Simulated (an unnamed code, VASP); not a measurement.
**Two plane-wave programs on As**

```
As
1.0
     2.95798    0.00000    0.00000
    -1.47899    2.56169    0.00000
     0.00000    0.00000    9.66077
As
4
Direct
  0.00000 0.00000 0.00000
  0.00000 0.00000 0.50000
  0.33333 0.66667 0.25000
  0.66667 0.33333 0.75000
```

Alike in both runs: task relaxation of cell and atoms; functional BLYP; k mesh 12 × 12 × 4; occupations fermi-dirac, width 0.1 eV; no spin polarisation.

|  | VASP | unnamed code |
| --- | --- | --- |
| version | VASP 6.6.1 | unnamed code |
| potentials or method | VASP PAW PBE potentials, release 64 (As), cutoff 600 eV | plane waves (420 eV) with PAW, scalar-relativistic |
| valence electrons in the cell | 20 | 60 |

The unnamed code gave:

- relaxed volume (Å³/atom): 21.67
- relaxed cell length with the largest relative difference (Å): 2.978

Task: Which values does VASP return?

Result: Relaxed volume (Å³/atom): 21.74; relaxed cell length with the largest relative difference (Å): 2.982.

VASP's potentials were made for PBE, not for BLYP. VASP's potentials hold 20 valence electrons a cell and the unnamed code's 60, so a difference there can come from the potentials and not from the codes.

Noted on VASP's run: the volume moved by over 15 %; too few bands were computed for a metal, which may touch its energy and stress.

Time and hardware:

|  | VASP | unnamed code |
| --- | --- | --- |
| wall time | not given | 66 s |
| run on | 1 core | 2 threads |
| processor | Intel Xeon Platinum 8259CL (Skylake/Cascade Lake) | Arm Neoverse V1 |
| launch command | `mpirun -np 1 vasp_std > vasp.out` | not recorded |

Each time is that of a single run on a host shared with other jobs, which can slow it. The unnamed code's time covers its whole relaxation, of 16 steps. The unnamed code was a development build.

A closer look at the VASP input:

There is a warning in the output of the VASP run above:

```
Your highest band is occupied at some k-points! Unless you are
performing a calculation for an insulator or semiconductor, without
unoccupied bands, you have included TOO FEW BANDS!! Please increase
the parameter NBANDS in file INCAR to ensure that the highest band
is unoccupied at all k-points. It is always recommended to include
a few unoccupied bands to accelerate the convergence of
molecular-dynamics runs (even for insulators or semiconductors),
since the presence of unoccupied bands improves wavefunction
prediction and helps to suppress 'band-crossings'.
```

With 14 bands the highest one wasn't always empty. A run without an empty band can't tell whether further states should be occupied, and if they should, its results are off.

The run was repeated with this line in the INCAR, and nothing else changed:

```
NBANDS = 20
```

The warning no longer appears.

|  | first run | second run |
| --- | --- | --- |
| relaxed volume per atom (Å³) | 21.74 | 21.73 |
| relaxed length of the first cell vector (Å) | 2.982 | 2.982 |

Here the values hardly move, which could only be known by checking.

Both runs used VASP 6.6.1, the later one in a build with local bug fixes.
